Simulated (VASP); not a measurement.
# Al8H in VASP: further runs

The runs below take Al8H through single point, relaxation of the atoms, with PBE.

All numbers are computed with VASP 6.6.1; they aren't measurements. Logs are shortened: lines on timing, memory, paths and dates and some standing lists are left out, and cuts for length are marked.

### 1 The cell of the first run

The cell holds a slab with vacuum, 9 atoms: a = 2.854 Å, b = 2.854 Å, c = 31.975 Å, α = 90.00°, β = 90.00°, γ = 120.00°.

### 2 Single point, PBE

Contents of INCAR:

```
ALGO = Normal ; DIPOL = 0.5 0.5 0.415
EDIFF = 1E-7 ; ENCUT = 520
GGA = PE ; IDIPOL = 3
ISIF = 2 ; ISMEAR = 0
LASPH = True ; LCHARG = False
LDIPOL = True ; LREAL = False
LWAVE = False ; NBANDS = 22
NELM = 100 ; PREC = Accurate
SIGMA = 0.1
```

Contents of KPOINTS:

```
k-points
0
Gamma
  9 9 1
```

Contents of POSCAR:

```
Al8H
1.0
    2.8535431553      0.0000000000      0.0000000000
   -1.4267715776      2.4712408633      0.0000000000
    0.0000000000      0.0000000000     31.9749291745
Al H
8 1
Direct
    0.3333333333      0.6666666667      0.1250980097
    0.0000000000      0.0000000000      0.1984481219
    0.6666666667      0.3333333333      0.2717982342
    0.0000000000      0.0000000000      0.3451483464
    0.3333333333      0.6666666667      0.4179223923
    0.0000000000      0.0000000000      0.4916598226
    0.6666666667      0.3333333333      0.5654146322
   -0.1096106139     -0.0364628103      0.6416517514
    0.5000000000      0.3333333333      0.6749350386
```

Potentials or basis: VASP PAW PBE potentials, release 64 (Al, H).

On the command line:

```console
cat potpaw_PBE.64/Al/POTCAR potpaw_PBE.64/H/POTCAR > POTCAR
mpirun -np 1 vasp_std > vasp.out
```

OUTCAR:

```text
EDIFF = 1E-7
   ENCUT = 520
   GGA = PE
   ISIF = 2
   ISMEAR = 0
   LASPH = True
   LREAL = False
   NELM = 100
   PREC = Accurate

 ion  position               nearest neighbor table
   1  0.333  0.667  0.125-   2 2.87   2 2.87   2 2.87
   2  0.000  0.000  0.198-   1 2.87   1 2.87   1 2.87   3 2.87   3 2.87   3 2.87
   3  0.667  0.333  0.272-   4 2.87   4 2.87   4 2.87   2 2.87   2 2.87   2 2.87
   4  0.000  0.000  0.345-   5 2.85   5 2.85   5 2.85   3 2.87   3 2.87   3 2.87
   5  0.333  0.667  0.418-   4 2.85   4 2.85   4 2.85   6 2.88   6 2.88   6 2.88
   6  0.000  0.000  0.492-   5 2.88   5 2.88   5 2.88   7 2.88   7 2.88   7 2.88
   7  0.667  0.333  0.565-   8 2.85   6 2.88   6 2.88   6 2.88   8 2.90   8 3.10
   8  0.890  0.964  0.642-   9 1.85   9 1.90   7 2.85   7 2.90   7 3.10
   9  0.500  0.333  0.675-   8 1.85   8 1.90

  LATTYP: Found a hexagonal cell.
 ALAT       =     2.8535431553
 C/A-ratio  =    11.2053427736

  Lattice vectors:

 A1 = (   2.8535431553,   0.0000000000,   0.0000000000)
 A2 = (  -1.4267715776,   2.4712408633,   0.0000000000)
 A3 = (   0.0000000000,   0.0000000000,  31.9749291745)

Analysis of symmetry for initial positions (statically):
=====================================================================
 Subroutine PRICEL returns:
 Original cell was already a primitive cell.

 Routine SETGRP: Setting up the symmetry group for a
 hexagonal supercell.

 Subroutine GETGRP returns: Found  1 space group operations
 (whereof  1 operations were pure point group operations)
 out of a pool of 24 trial point group operations.

The static configuration has the point symmetry C_1 .

Analysis of symmetry for dynamics (positions and initial velocities):
=====================================================================
 Subroutine PRICEL returns:
 Original cell was already a primitive cell.

 Routine SETGRP: Setting up the symmetry group for a
 hexagonal supercell.

 Subroutine GETGRP returns: Found  1 space group operations
 (whereof  1 operations were pure point group operations)
 out of a pool of 24 trial point group operations.

The dynamic configuration has the point symmetry C_1 .

 Subroutine INISYM returns: Found  1 space group operations
 (whereof  1 operations are pure point group operations),
 and found     1 'primitive' translations

----------------------------------------------------------------------------------------

                                     Primitive cell

  volume of cell :     225.4806

  direct lattice vectors                    reciprocal lattice vectors
     2.853543155  0.000000000  0.000000000     0.350441520  0.202327506  0.000000000
    -1.426771578  2.471240863  0.000000000     0.000000000  0.404655012  0.000000000
     0.000000000  0.000000000 31.974929175     0.000000000  0.000000000  0.031274502

  length of vectors
     2.853543155  2.853543155 31.974929175     0.404655012  0.404655012  0.031274502

  position of ions in fractional coordinates (direct lattice)
     0.333333333  0.666666667  0.125098010
     0.000000000  0.000000000  0.198448122
     0.666666667  0.333333333  0.271798234
     0.000000000  0.000000000  0.345148346
     0.333333333  0.666666667  0.417922392
     0.000000000  0.000000000  0.491659823
     0.666666667  0.333333333  0.565414632
     0.890389386  0.963537190  0.641651751
     0.500000000  0.333333333  0.674935039

  ion indices of the primitive-cell ions
   primitive index   ion index
                 1           1
                 2           2
                 3           3
                 4           4
                 5           5
                 6           6
                 7           7
                 8           8
                 9           9

----------------------------------------------------------------------------------------

 KPOINTS: k-points

Automatic generation of k-mesh.
 Grid dimensions read from file:
 generate k-points for:    9    9    1

 Generating k-lattice:

  Cartesian coordinates                     Fractional coordinates (reciprocal lattice)
     0.038937947  0.022480834  0.000000000     0.111111111 -0.000000000  0.000000000
     0.000000000  0.044961668  0.000000000     0.000000000  0.111111111  0.000000000
     0.000000000  0.000000000  0.031274502     0.000000000  0.000000000  1.000000000

  Length of vectors
     0.044961668  0.044961668  0.031274502

  Shift w.r.t. Gamma in fractional coordinates (k-lattice)
     0.000000000  0.000000000  0.000000000

 Subroutine IBZKPT returns following result:
 ===========================================

 Found     41 irreducible k-points:

 Following reciprocal coordinates:
            Coordinates               Weight
  0.000000  0.000000  0.000000      1.000000
  0.111111  0.000000  0.000000      2.000000
  0.000000  0.111111  0.000000      2.000000
 -0.111111  0.111111  0.000000      2.000000
  0.222222  0.000000  0.000000      2.000000
  0.000000  0.222222  0.000000      2.000000
[... 16 lines left out ...]
  0.333333  0.111111  0.000000      2.000000
 -0.111111  0.444444  0.000000      2.000000
 [... further k-points ...]
   k-points           NKPTS =     41   k-points in BZ     NKDIM =     41   number of bands    NBANDS=     22
   number of dos      NEDOS =    301   number of ions     NIONS =      9
   total plane-waves  NPLWV = 138240
   dimension x,y,z NGX =    24 NGY =   24 NGZ =  240
   dimension x,y,z NGXF=    48 NGYF=   48 NGZF=  480
   ions per type =               8   1
   NGX,Y,Z   is equivalent  to a cutoff of  13.98, 13.98, 12.48 a.u.
   NGXF,Y,Z  is equivalent  to a cutoff of  27.96, 27.96, 24.96 a.u.
 SYSTEM =  unknown system
   PREC   = accura    normal or accurate (medium, high low for compatibility)
   ISTART =      0    job   : 0-new  1-cont  2-samecut
   ICHARG =      2    charge: 1-file 2-atom 10-const
   ISPIN  =      1    spin polarized calculation?
   LNONCOLLINEAR =      F non collinear calculations
   LSORBIT =      F    spin-orbit coupling
   LASPH  =      T    aspherical Exc in radial PAW
   ENCUT  =  520.0 eV  38.22 Ry    6.18 a.u.   5.31  5.31 59.45*2*pi/ulx,y,z
   NELM   =    100;   NELMIN=  2; NELMDL= -5     # of ELM steps
   EDIFF  = 0.1E-06   stopping-criterion for ELM
   LREAL  =      F    real-space projection
   EDIFFG = 0.1E-05   stopping-criterion for IOM
   NSW    =      0    number of steps for IOM
   IBRION =     -1    ionic relax: 0-MD 1-quasi-New 2-CG
   NFREE  =      0    steps in history (QN), initial steepest desc. (CG)
   ISIF   =      2    stress and relaxation
   ISYM   =      2    0-nonsym 1-usesym 2-fastsym
   POTIM  = 0.5000    time-step for ionic-motion
   TEBEG  =    0.0;   TEEND  =   0.0 temperature during run
   PSTRESS=    0.0 pullay stress
   NELECT =      25.0000    total number of electrons
   NUPDOWN=      -1.0000    fix difference up-down
   EMIN   =  10.00;   EMAX   =-10.00  energy-range for DOS
   EFERMI =   0.00;   METHOD = LEGACY
   ISMEAR =     0;   SIGMA  =   0.10  broadening in eV -4-tet -1-fermi 0-gaus
   EFERMI_NEDOS =   21; number of points for ismear=-14 and -15
   IALGO  =     38    algorithm
   IMIX   =      4    mixing-type and parameters
     AMIX     =   0.40;   BMIX     =  1.00
     AMIX_MAG =   1.60;   BMIX_MAG =  1.00
  volume/ion in A,a.u.               =      25.05       169.07
  Fermi-wavevector in a.u.,A,eV,Ry     =   0.786475  1.486223  8.415795  0.618544
  Thomas-Fermi vector in A             =   1.891021
   LORBIT       =      0    0 simple, 1 ext, 2 COOP (PROOUT), +10 PAW based schemes
   GGA     = PE    functional components
   LHFCALC =     F    Hartree Fock is set to
   AEXX    =    0.0000 exact exchange contribution
   IVDW    =     0    specifies the selected vdW correction
   LEPSILON=     F    determine dielectric tensor
   LRPA    =     F    only Hartree local field effects (RPA)
 non-spin polarized calculation
 Gauss-broadening in eV      SIGMA  =   0.10
  energy-cutoff  :      520.00
  volume of cell :      225.48
 maximum number of plane-waves:      6109
 NGX is ok and might be reduce to    24

 dipolmoment           0.000000      0.000000     -0.001275 electrons x Angstroem

 number of electron      24.9999999 magnetization

 dipolmoment           0.000000      0.000000      0.001606 electrons x Angstroem

 Free energy of the ion-electron system (eV)
  ---------------------------------------------------
  ext. energy  EPLUGINS =         0.00000000
  ---------------------------------------------------
  free energy    TOTEN  =       -32.14631841 eV

  energy without entropy =      -32.12257005  energy(sigma->0) =      -32.13444423

 E-fermi :   3.0993     XC(G=0):  -6.6684

 val. band max:        3.0782633910   @ k =   0.4444   0.0000   0.0000
 cond. band min:       3.1058311341   @ k =   0.0000   0.4444   0.0000
 fundamental gap:      0.0275677431
 Fermi energy:         3.0993088567

 k-point     1 :       0.0000    0.0000    0.0000
  band No.  band energies     occupation
      1      -7.9474      2.00000
      2      -7.7435      2.00000
      3      -7.3832      2.00000
      4      -6.8175      2.00000
      5      -6.0446      2.00000
      6      -5.0861      2.00000
[... 14 lines left out ...]
     21      12.2143      0.00000
     22      13.3505      0.00000

 k-point     2 :       0.1111    0.0000    0.0000
  band No.  band energies     occupation
      1      -7.6495      2.00000
      2      -7.4489      2.00000
      3      -7.0888      2.00000
      4      -6.5240      2.00000
      5      -5.7521      2.00000
      6      -4.7956      2.00000
[... 14 lines left out ...]
     21      10.6061      0.00000
     22      10.7432      0.00000
[... 523 lines left out ...]
     21       6.6280      0.00000
     22       6.8255      0.00000

 k-point    24 :      -0.1111    0.4444    0.0000
  band No.  band energies     occupation
      1      -4.1718      2.00000
      2      -4.0207      2.00000
      3      -3.6355      2.00000
      4      -3.0863      2.00000
      5      -2.3330      2.00000
      6      -1.4203      2.00000
[... 14 lines left out ...]
     21       6.6637      0.00000
     22       6.8975      0.00000

 [... further k-points ...]

------------------------ aborting loop because EDIFF is reached ----------------------------------------

 vacuum level on the upper side and lower side of the slab       (xc-potential included)        -0.092        -0.145

  FORCE on cell =-STRESS in cart. coord.  units (eV):
  Direction    XX          YY          ZZ          XY          YZ          ZX
  --------------------------------------------------------------------------------------
  -------------------------------------------------------------------------------------
  Total       -1.5549280     -1.5664291      0.5536222     -0.0452755      0.1185628      0.1207876
  in kB      -11.0487146    -11.1304367      3.9338242     -0.3217099      0.8424615      0.8582701
  external PRESSURE =      -6.0817757 kB  Pullay stress =       0.0000000 kB

 VOLUME and BASIS-vectors are now :
 -----------------------------------------------------------------------------
  energy-cutoff  :      520.00
  volume of cell :      225.48
      direct lattice vectors                 reciprocal lattice vectors
     2.853543155  0.000000000  0.000000000     0.350441520  0.202327506  0.000000000
    -1.426771578  2.471240863  0.000000000     0.000000000  0.404655012  0.000000000
     0.000000000  0.000000000 31.974929175     0.000000000  0.000000000  0.031274502

 POSITION                                       TOTAL-FORCE (eV/Angst)
 -----------------------------------------------------------------------------------
     -0.00000      1.64749      4.00000         0.002882     -0.002411     -0.061744
      0.00000      0.00000      6.34536         0.003105      0.003190      0.003648
      1.42677      0.82375      8.69073        -0.001195      0.000338     -0.016115
      0.00000      0.00000     11.03609         0.001149     -0.004648      0.011723
     -0.00000      1.64749     13.36304        -0.029373      0.007192      0.072217
      0.00000      0.00000     15.72079        -0.002013     -0.012908     -0.028357
      1.42677      0.82375     18.07909         0.012495     -0.017221      0.037853
      1.16602      2.38113     20.51677        -0.005165     -0.003191     -0.017460
      0.95118      0.82375     21.58100         0.018115      0.029659     -0.001764
 -----------------------------------------------------------------------------------
    total drift:                               -0.000045      0.000011     -0.000198

  FREE ENERGIE OF THE ION-ELECTRON SYSTEM (eV)
  ---------------------------------------------------
  free  energy   TOTEN  =       -32.1463184056 eV

  energy  without entropy=      -32.1225700456  energy(sigma->0) =      -32.13444423

 vacuum level on the upper side and lower side of the slab         7.123         7.030
```

It took 8.7 min on 1 thread of Intel Xeon 8481C, shared host; peak memory 0.45 GiB.

Results:

```
Free energy            : -32.1463 eV
Largest force          : 0.078 eV/Å
Band gap on the k mesh : zero (an odd number of electrons rules out a gap without spin polarisation)
```

Forces on the atoms (eV/Å):
```
Al   0.003 -0.002 -0.062
Al   0.003  0.003  0.004
Al  -0.001  0.000 -0.016
Al   0.001 -0.005  0.012
Al  -0.029  0.007  0.072
Al  -0.002 -0.013 -0.028
Al   0.012 -0.017  0.038
Al  -0.005 -0.003 -0.017
H    0.018  0.030 -0.002
```

Levels at points of the mesh, in eV from the Fermi level:
| k point | band 8 | band 9 | band 10 | band 11 | band 12 | band 13 | band 14 | band 15 | band 16 | band 17 |
| --- | --- | --- | --- | --- | --- | --- | --- | --- | --- | --- |
| (0.00, 0.00, 0.00) | -5.77 | -4.41 | -2.86 | -1.22 | 0.50 | 2.14 | 3.38 | 3.85 | 4.88 | 5.00 |

### 3 Relaxation of the atoms, PBE

Contents of INCAR:

```
PREC     = Accurate       # precision mode
ENCUT    = 520            # plane-wave cutoff, eV
EDIFF    = 1E-6           # SCF threshold, eV
ISMEAR   = 0              # smearing method
SIGMA    = 0.1            # smearing width, eV
LREAL    = False          # projectors in reciprocal space
LASPH    = True           # aspherical terms in the spheres
NELM     = 80             # most SCF steps
ALGO     = Fast           # electronic algorithm
ISIF     = 2              # what is computed and relaxed
LWAVE    = False          # write WAVECAR
LCHARG   = False          # write CHGCAR
LDIPOL   = True         
IDIPOL   = 3            
DIPOL    = 0.5 0.5 0.413
GGA      = PE             # functional
IBRION   = 2              # ionic algorithm
NSW      = 50             # ionic steps
EDIFFG   = -0.025         # ionic threshold
```

Contents of KPOINTS:

```
regular mesh
0
Gamma
  9 9 1
```

Contents of POSCAR:

```
Al8H
1.0
    2.8535431553      0.0000000000      0.0000000000
   -1.4267715776      2.4712408633      0.0000000000
    0.0000000000      0.0000000000     31.9749291745
Al H
8 1
Selective dynamics
Direct
    0.3333333333      0.6666666667      0.1250980097  F F F
    0.0000000000      0.0000000000      0.1984481219  F F F
    0.6666666667      0.3333333333      0.2717982342  F F F
    0.0000000000      0.0000000000      0.3451483464  F F F
    0.3333333333      0.6666666667      0.4179223923  F F F
    0.0000000000      0.0000000000      0.4916598226  F F F
    0.6666666667      0.3333333333      0.5654146322  F F F
    0.0000000000      0.0000000000      0.6403432221  T T T
    0.1666666667      0.6666666667      0.6646146227  F F T
```

Potentials or basis: VASP PAW PBE potentials, release 64 (Al, H).

On the command line:

```console
cat potpaw_PBE.64/Al/POTCAR potpaw_PBE.64/H/POTCAR > POTCAR
mpirun -np 1 vasp_std > vasp.out
```

Wall time 48 min (1 thread of Oxide Virtual Turin-like, shared host); peak memory 0.43 GiB.

Results (log left out):

| Property | Result |
| --- | --- |
| Free energy | -32.1763 eV |
| Energy gained by relaxing | 48.5 meV/atom |
| Ionic steps | 12 |

The path:
```
step  energy change (eV)  largest force on free atoms (eV/Å)  pressure (GPa)
   1              0.0000                              3.2387            0.66
   2             -0.4018                              0.5894           -0.08
   3             -0.4278                              0.2377           -0.24
   4             -0.4293                              0.1209           -0.22
   5             -0.4293                              0.1008           -0.21
   6             -0.4301                              0.1010           -0.23
   7             -0.4323                              0.1003           -0.27
   8             -0.4349                              0.0993           -0.35
   9             -0.4338                              0.1849           -0.49
  10             -0.4354                              0.1101           -0.41
  11             -0.4366                              0.0315           -0.45
  12             -0.4367                              0.0067           -0.47
```

Final structure:
```
Al H
1.0
     2.85354    0.00000    0.00000
    -1.42677    2.47124    0.00000
     0.00000    0.00000   31.97493
Al H
8 1
Direct
  0.33333 0.66667 0.12510
  0.00000 0.00000 0.19845
  0.66667 0.33333 0.27180
  0.00000 0.00000 0.34515
  0.33333 0.66667 0.41792
  0.00000 0.00000 0.49166
  0.66667 0.33333 0.56541
  0.97283 0.04429 0.63781
  0.16667 0.66667 0.67176
```

Levels at points of the mesh, in eV from the Fermi level:
```csv
k point,band 10,band 11,band 12,band 13,band 14,band 15
"(0.00, 0.00, 0.00)",-2.84,-1.17,0.55,2.17,3.36,3.82
```

Caveat: the highest band isn't always empty, so the run may have too few bands.

The gap in the log of VASP goes by the Fermi energy; the results here count the filled bands.

A second look at the settings:

There is a warning in the output of one of the VASP runs behind these results (Al8H, PBE, 9×9×1 mesh):

```
Your highest band is occupied at some k-points! Unless you are
performing a calculation for an insulator or semiconductor, without
unoccupied bands, you have included TOO FEW BANDS!! Please increase
the parameter NBANDS in file INCAR to ensure that the highest band
is unoccupied at all k-points. It is always recommended to include
a few unoccupied bands to accelerate the convergence of
molecular-dynamics runs (even for insulators or semiconductors),
since the presence of unoccupied bands improves wavefunction
prediction and helps to suppress 'band-crossings'.
```

With 17 bands the highest one wasn't always empty. A run without an empty band can't tell whether further states should be occupied, and if they should, its results are off.

So the calculation was run again with this line in the INCAR, and nothing else changed:

```
NBANDS = 24
```

The warning no longer appears.

|  | first run | second run |
| --- | --- | --- |
| energy per atom, σ → 0 (eV) | -3.5736 | -3.5738 |
| pressure (GPa) | -0.47 | -0.44 |

Here the changes are small in absolute terms, which could only be known by checking.

Both runs used VASP 6.6.1, the later one in a build with local bug fixes. The second took 31 min on one core of an Intel Xeon Platinum 8259CL, on a shared host.
